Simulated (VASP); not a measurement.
# GaN: G0W0 quasiparticle levels with PBE

The system is GaN.

```
Ga N
1.0
     0.00000    2.10852    2.10852
     2.10852    0.00000    2.10852
     2.10852    2.10852    0.00000
Ga N
1 1
Cartesian
  0.0000 0.0000 0.0000
  2.1085 2.1085 2.1085
```

| Property | Result |
| --- | --- |
| Program | VASP 6.6.1 |
| Task | G0W0 quasiparticle levels |
| Functional | PBE |
| Potentials or basis | VASP PAW PBE potentials, release 64 (Ga_d_GW, N_GW) |
| Cutoff | 500 eV |
| k mesh | 6 × 6 × 6 |
| Occupations | gaussian, width 0.01 eV |
| Spin | no spin polarisation |
| Dipole correction | no |
| GW scheme | G0W0 |
| GW iterations | 1 |
| Cutoff of the response function | 150 |
| Frequency points | 48 |
| Empty bands | 30 |
| Further INCAR settings | ALGO = EVGW0; EDIFF = 1e-08; NBANDS = 39 |

The quasiparticle gap is 1.52 eV and the least direct quasiparticle gap is 3.86 eV. The band gap of the starting levels on the mesh is 0.62 eV and the least direct gap of the starting levels on the mesh is 2.83 eV.

Wall time 5.7 min on 1 thread of Intel Xeon 8259CL, with other jobs on the host, peak memory 0.27 GiB.

Caveat: the k points lie up to 0.43 Å⁻¹ apart; screening cutoff and mesh are small and nothing is extrapolated, so the quasiparticle values aren't converged.

A second look at the settings:

There is a warning in the output of the VASP run above:

```
Automatic setting of frequency mesh for GW failed. Frequency mesh
properly not suitable for determining QP energies. Consider
increasing number of kpoints.
```

The frequency grid, with NOMEGA = 48 and OMEGAMAX left to VASP, is too coarse for a Kohn–Sham gap of 0.62 eV. The warning speaks of k-points, but it appears when OMEGAMAX/NOMEGA is more than about half the Kohn–Sham gap, and a denser frequency grid ends it on the same k mesh.

So the calculation was run again with these lines in the INCAR, and nothing else changed:

```
NOMEGA = 112
OMEGAMAX = 30
```

The warning no longer appears. A third run, with NOMEGA = 208, tests whether that is enough.

|  | first run | second run | third run |
| --- | --- | --- | --- |
| quasiparticle gap (eV) | 1.52 | 1.54 | 1.53 |
| least direct quasiparticle gap (eV) | 3.86 | 3.86 | 3.84 |

Here the coarse grid did little harm: the three values of the gap lie within 0.02 eV, and those of the direct gap within 0.02 eV. That could only be known by checking. The k mesh, the bands and the response cutoff are unchanged, so this says nothing about their convergence.

All runs used VASP 6.6.1, the later ones in a build with local bug fixes that don't change this comparison. The second took 6.1 min on one core of an Intel Xeon Platinum 8375C, on a shared host.

The run was launched with:

```sh
cat potpaw_PBE.64/Ga_d_GW/POTCAR potpaw_PBE.64/N_GW/POTCAR > POTCAR
cp INCAR.step1 INCAR
mpirun -np 1 vasp_std > vasp.out
cp INCAR.step2 INCAR
mpirun -np 1 vasp_std > vasp.out
cp INCAR.step3 INCAR
mpirun -np 1 vasp_std > vasp.out
```
